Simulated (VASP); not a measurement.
# Ir in VASP: work function with PBE

Aim: the work function of Ir with PBE.

Everything below comes from runs of VASP 6.6.1. Logs are shortened: lines on timing, memory, paths and dates and some standing lists are left out, and cuts for length are marked.

## Step 1: Starting point

The cell holds a slab with vacuum, 6 atoms: a = 2.719 Å, b = 2.719 Å, c = 32.514 Å, α = 90.00°, β = 90.00°, γ = 120.00°.

The cell was built by a generator and needn't be a form met in nature.

## Step 2: Work function, PBE

Contents of INCAR:

```
PREC = Accurate
ENCUT = 520
EDIFF = 1E-7
ISMEAR = 1
SIGMA = 0.1
LREAL = False
LASPH = True
NELM = 80
ALGO = Fast
ISIF = 2
LWAVE = False
LCHARG = True
LDIPOL = True
IDIPOL = 3
DIPOL = 0.5 0.5 0.500
GGA = PE
LVHAR = True
LVACPOTAV = True
KPAR = 2
```

Contents of KPOINTS:

```
regular mesh
0
Gamma
  14 14 1
```

Contents of POSCAR:

```
Ir                                      
1.0
    2.7193470000      0.0000000000      0.0000000000
   -1.3596735000      2.3550235400      0.0000000000
    0.0000000000      0.0000000000     32.5142012800
  Ir            
     6
Direct
     0.6666669999999968    0.3333330000000032    0.3288830841876630
     0.3333340000000007    0.6666659999999993    0.3965999231537896
     0.0000000000000000    0.0000000000000000    0.4653958692228510
     0.6666669999999968    0.3333330000000032    0.5346072407771432
     0.3333340000000007    0.6666659999999993    0.6034000768462104
     0.0000000000000000    0.0000000000000000    0.6711169158123370
```

Potentials or basis: VASP PAW PBE potentials, release 64 (Ir).

Run with:

```
$ cat potpaw_PBE.64/Ir/POTCAR > POTCAR
$ mpirun -np 2 vasp_std > vasp.out
```

OUTCAR:

```text
PREC = Accurate
   ENCUT = 520
   EDIFF = 1E-7
   ISMEAR = 1
   LREAL = False
   LASPH = True
   NELM = 80
   ISIF = 2
   GGA = PE

 ion  position               nearest neighbor table
   1  0.667  0.333  0.329-   2 2.70   2 2.70   2 2.70
   2  0.333  0.667  0.397-   1 2.70   1 2.70   1 2.70   3 2.73   3 2.73   3 2.73
   3  0.000  0.000  0.465-   2 2.73   2 2.73   2 2.73   4 2.74   4 2.74   4 2.74
   4  0.667  0.333  0.535-   5 2.73   5 2.73   5 2.73   3 2.74   3 2.74   3 2.74
   5  0.333  0.667  0.603-   6 2.70   6 2.70   6 2.70   4 2.73   4 2.73   4 2.73
   6  0.000  0.000  0.671-   5 2.70   5 2.70   5 2.70

  LATTYP: Found a hexagonal cell.
 ALAT       =     2.7193470000
 C/A-ratio  =    11.9566209388

  Lattice vectors:

 A1 = (   2.7193470000,   0.0000000000,   0.0000000000)
 A2 = (  -1.3596735000,   2.3550235400,   0.0000000000)
 A3 = (   0.0000000000,   0.0000000000,  32.5142012800)

Analysis of symmetry for initial positions (statically):
=====================================================================
 Subroutine PRICEL returns:
 Original cell was already a primitive cell.

 Routine SETGRP: Setting up the symmetry group for a
 hexagonal supercell.

 Subroutine GETGRP returns: Found 12 space group operations
 (whereof  6 operations were pure point group operations)
 out of a pool of 24 trial point group operations.

The static configuration has the point symmetry C_3v.
 The point group associated with its full space group is D_3d.

Analysis of symmetry for dynamics (positions and initial velocities):
=====================================================================
 Subroutine PRICEL returns:
 Original cell was already a primitive cell.

 Routine SETGRP: Setting up the symmetry group for a
 hexagonal supercell.

 Subroutine GETGRP returns: Found 12 space group operations
 (whereof  6 operations were pure point group operations)
 out of a pool of 24 trial point group operations.

The dynamic configuration has the point symmetry C_3v.
 The point group associated with its full space group is D_3d.

 Subroutine INISYM returns: Found 12 space group operations
 (whereof  6 operations are pure point group operations),
 and found     1 'primitive' translations

----------------------------------------------------------------------------------------

                                     Primitive cell

  volume of cell :     208.2250

  direct lattice vectors                    reciprocal lattice vectors
     2.719347000  0.000000000  0.000000000     0.367735342  0.212312103  0.000000000
    -1.359673500  2.355023540  0.000000000     0.000000000  0.424624206  0.000000000
     0.000000000  0.000000000 32.514201280     0.000000000  0.000000000  0.030755792

  length of vectors
     2.719347000  2.719346962 32.514201280     0.424624200  0.424624206  0.030755792

  position of ions in fractional coordinates (direct lattice)
     0.666667000  0.333333000  0.328883084
     0.333334000  0.666666000  0.396599923
     0.000000000  0.000000000  0.465395869
     0.666667000  0.333333000  0.534607241
     0.333334000  0.666666000  0.603400077
     0.000000000  0.000000000  0.671116916

  ion indices of the primitive-cell ions
   primitive index   ion index
                 1           1
                 2           2
                 3           3
                 4           4
                 5           5
                 6           6

----------------------------------------------------------------------------------------

 KPOINTS: regular mesh

Automatic generation of k-mesh.
 Grid dimensions read from file:
 generate k-points for:   14   14    1

 Generating k-lattice:

  Cartesian coordinates                     Fractional coordinates (reciprocal lattice)
     0.026266810  0.015165150  0.000000000     0.071428571  0.000000000  0.000000000
     0.000000000  0.030330300  0.000000000     0.000000000  0.071428571  0.000000000
     0.000000000  0.000000000  0.030755792     0.000000000  0.000000000  1.000000000

  Length of vectors
     0.030330300  0.030330300  0.030755792

  Shift w.r.t. Gamma in fractional coordinates (k-lattice)
     0.000000000  0.000000000  0.000000000

 Subroutine IBZKPT returns following result:
 ===========================================

 Found     24 irreducible k-points:

 Following reciprocal coordinates:
            Coordinates               Weight
  0.000000  0.000000  0.000000      1.000000
  0.071429 -0.000000  0.000000      6.000000
  0.142857 -0.000000  0.000000      6.000000
  0.214286 -0.000000  0.000000      6.000000
  0.285714 -0.000000  0.000000      6.000000
  0.357143 -0.000000  0.000000      6.000000
[... 16 lines left out ...]
  0.285714  0.285714  0.000000      6.000000
  0.357143  0.285714  0.000000      6.000000
   k-points           NKPTS =     24   k-points in BZ     NKDIM =     24   number of bands    NBANDS=     32
   number of dos      NEDOS =    301   number of ions     NIONS =      6
   total plane-waves  NPLWV = 100000
   dimension x,y,z NGX =    20 NGY =   20 NGZ =  250
   dimension x,y,z NGXF=    40 NGYF=   40 NGZF=  500
   ions per type =               6
   NGX,Y,Z   is equivalent  to a cutoff of  12.23, 12.23, 12.78 a.u.
   NGXF,Y,Z  is equivalent  to a cutoff of  24.45, 24.45, 25.57 a.u.
 SYSTEM =  unknown system
   PREC   = accura    normal or accurate (medium, high low for compatibility)
   ISTART =      0    job   : 0-new  1-cont  2-samecut
   ICHARG =      2    charge: 1-file 2-atom 10-const
   ISPIN  =      1    spin polarized calculation?
   LNONCOLLINEAR =      F non collinear calculations
   LSORBIT =      F    spin-orbit coupling
   LASPH  =      T    aspherical Exc in radial PAW
   ENCUT  =  520.0 eV  38.22 Ry    6.18 a.u.   5.06  5.06 60.45*2*pi/ulx,y,z
   NELM   =     80;   NELMIN=  2; NELMDL= -5     # of ELM steps
   EDIFF  = 0.1E-06   stopping-criterion for ELM
   LREAL  =      F    real-space projection
   EDIFFG = 0.1E-05   stopping-criterion for IOM
   NSW    =      0    number of steps for IOM
   IBRION =     -1    ionic relax: 0-MD 1-quasi-New 2-CG
   NFREE  =      0    steps in history (QN), initial steepest desc. (CG)
   ISIF   =      2    stress and relaxation
   ISYM   =      2    0-nonsym 1-usesym 2-fastsym
   POTIM  = 0.5000    time-step for ionic-motion
   TEBEG  =    0.0;   TEEND  =   0.0 temperature during run
   PSTRESS=    0.0 pullay stress
   NELECT =      54.0000    total number of electrons
   NUPDOWN=      -1.0000    fix difference up-down
   EMIN   =  10.00;   EMAX   =-10.00  energy-range for DOS
   EFERMI =   0.00;   METHOD = LEGACY
   ISMEAR =     1;   SIGMA  =   0.10  broadening in eV -4-tet -1-fermi 0-gaus
   EFERMI_NEDOS =   21; number of points for ismear=-14 and -15
   IALGO  =     68    algorithm
   IMIX   =      4    mixing-type and parameters
     AMIX     =   0.40;   BMIX     =  1.00
     AMIX_MAG =   1.60;   BMIX_MAG =  1.00
  volume/ion in A,a.u.               =      34.70       234.20
  Fermi-wavevector in a.u.,A,eV,Ry     =   1.043987  1.972849 14.829110  1.089909
  Thomas-Fermi vector in A             =   2.178720
   LORBIT       =      0    0 simple, 1 ext, 2 COOP (PROOUT), +10 PAW based schemes
   GGA     = PE    functional components
   LHFCALC =     F    Hartree Fock is set to
   AEXX    =    0.0000 exact exchange contribution
   IVDW    =     0    specifies the selected vdW correction
   LEPSILON=     F    determine dielectric tensor
   LRPA    =     F    only Hartree local field effects (RPA)
 non-spin polarized calculation
 RMM-DIIS sequential band-by-band and
 Methfessel and Paxton  Order N= 1 SIGMA  =   0.10
  energy-cutoff  :      520.00
  volume of cell :      208.23
 maximum number of plane-waves:      5649
   NGX = 11   NGY = 11   NGZ =121

 number of electron      54.0000002 magnetization

 dipolmoment           0.000000      0.000000     -0.000648 electrons x Angstroem

 Free energy of the ion-electron system (eV)
  ---------------------------------------------------
  ext. energy  EPLUGINS =         0.00000000
  ---------------------------------------------------
  free energy    TOTEN  =       -51.25847163 eV

  energy without entropy =      -51.25969597  energy(sigma->0) =      -51.25887974

 E-fermi :   0.9363     XC(G=0):  -6.3384

 val. band max:        0.9264412743   @ k =   0.2857  -0.0000   0.0000
 cond. band min:       0.9469933321   @ k =   0.2143   0.0714   0.0000
 fundamental gap:      0.0205520578
 Fermi energy:         0.9362809160

 k-point     1 :       0.0000    0.0000    0.0000
  band No.  band energies     occupation
      1      -9.7230      2.00000
      2      -9.0013      2.00000
      3      -7.9553      2.00000
      4      -7.1361      2.00000
      5      -6.8010      2.00000
      6      -6.7597      2.00000
[... 24 lines left out ...]
     31       0.7334      2.01453
     32       1.0096      0.05800

 k-point     2 :       0.0714   -0.0000    0.0000
  band No.  band energies     occupation
      1      -9.5254      2.00000
      2      -8.8087      2.00000
      3      -7.7635      2.00000
      4      -6.9401      2.00000
      5      -6.6069      2.00000
      6      -6.5635      2.00000
[... 24 lines left out ...]
     31       0.4253      2.00000
     32       0.7467      2.02208
[... 733 lines left out ...]
     31       5.0021      0.00000
     32       5.4620      0.00000

 k-point    24 :       0.3571    0.2857    0.0000
  band No.  band energies     occupation
      1      -5.4140      2.00000
      2      -5.1763      2.00000
      3      -5.0391      2.00000
      4      -4.9404      2.00000
      5      -4.6804      2.00000
      6      -4.5462      2.00000
[... 24 lines left out ...]
     31       6.0246      0.00000
     32       6.0898      0.00000

------------------------ aborting loop because EDIFF is reached ----------------------------------------

 vacuum level on the upper side and lower side of the slab       (xc-potential included)        -0.134        -0.118

  FORCE on cell =-STRESS in cart. coord.  units (eV):
  Direction    XX          YY          ZZ          XY          YZ          ZX
  --------------------------------------------------------------------------------------
  -------------------------------------------------------------------------------------
  Total       -1.0119007     -1.0119007     -0.1124600      0.0000000      0.0000000      0.0000000
  in kB       -7.7860201     -7.7860198     -0.8653176      0.0000000      0.0000000      0.0000000
  external PRESSURE =      -5.4791192 kB  Pullay stress =       0.0000000 kB

 VOLUME and BASIS-vectors are now :
 -----------------------------------------------------------------------------
  energy-cutoff  :      520.00
  volume of cell :      208.23
      direct lattice vectors                 reciprocal lattice vectors
     2.719347000  0.000000000  0.000000000     0.367735342  0.212312103  0.000000000
    -1.359673500  2.355023540  0.000000000     0.000000000  0.424624206  0.000000000
     0.000000000  0.000000000 32.514201280     0.000000000  0.000000000  0.030755792

 POSITION                                       TOTAL-FORCE (eV/Angst)
 -----------------------------------------------------------------------------------
      1.35967      0.78501     10.69337        -0.000000      0.000000      0.000340
      0.00000      1.57001     12.89513         0.000000      0.000000      0.004581
      0.00000      0.00000     15.13197        -0.000000      0.000000      0.008694
      1.35967      0.78501     17.38233         0.000000      0.000000     -0.008694
      0.00000      1.57001     19.61907        -0.000000      0.000000     -0.004581
      0.00000      0.00000     21.82083         0.000000     -0.000000     -0.000340
 -----------------------------------------------------------------------------------
    total drift:                               -0.000497      0.000287     -0.080023

  FREE ENERGIE OF THE ION-ELECTRON SYSTEM (eV)
  ---------------------------------------------------
  free  energy   TOTEN  =       -51.2584716268 eV

  energy  without entropy=      -51.2596959731  energy(sigma->0) =      -51.25887974

 vacuum level on the upper side and lower side of the slab         6.429         6.447
```

It took 3.9 min on 2 MPI ranks of Intel Xeon Platinum 8488C (Sapphire Rapids), shared host; peak memory 0.36 GiB.

Results:

```
Free energy                     : -51.2585 eV
Largest force                   : 0.009 eV/Å
Work function of the upper face : 5.49 eV
Work function of the lower face : 5.51 eV
```

Forces on the atoms (eV/Å):
```
Ir   0.000  0.000  0.000
Ir   0.000  0.000  0.005
Ir   0.000  0.000  0.009
Ir   0.000  0.000 -0.009
Ir   0.000  0.000 -0.005
Ir   0.000  0.000  0.000
```

Levels at points of the mesh, in eV from the Fermi level:
| k point | band 24 | band 25 | band 26 | band 27 | band 28 | band 29 |
| --- | --- | --- | --- | --- | --- | --- |
| (0.00, 0.00, 0.00) | -1.16 | -1.16 | -1.13 | -1.13 | -0.83 | -0.83 |
| (0.50, 0.00, 0.00) | 0.75 | 0.99 | 1.04 | 1.06 | 1.16 | 1.35 |

Caveat: the bands computed are all filled at some k points, so no gap is given. Spin-orbit coupling is left out, which matters for the levels of Ir.

Checking the settings:

The output of the VASP run above holds a warning:

```
Your highest band is occupied at some k-points! Unless you are
performing a calculation for an insulator or semiconductor, without
unoccupied bands, you have included TOO FEW BANDS!! Please increase
the parameter NBANDS in file INCAR to ensure that the highest band
is unoccupied at all k-points. It is always recommended to include
a few unoccupied bands to accelerate the convergence of
molecular-dynamics runs (even for insulators or semiconductors),
since the presence of unoccupied bands improves wavefunction
prediction and helps to suppress 'band-crossings'.
```

With 32 bands the highest one wasn't always empty. A run without an empty band can't tell whether further states should be occupied, and if they should, its results are off.

The run was repeated with this line in the INCAR, and nothing else changed:

```
NBANDS = 45
```

The warning no longer appears.

|  | first run | second run |
| --- | --- | --- |
| energy per atom, σ → 0 (eV) | -8.5431 | -8.5435 |
| pressure (GPa) | -0.55 | -0.55 |
| largest force on an atom (eV/Å) | 0.009 | 0.007 |

Here the changes are small in absolute terms, which could only be known by checking.

Both runs used VASP 6.6.1, the later one in a build with local bug fixes. The second took 8.1 min on one core of an Intel Xeon 6975P-C, on a shared host.
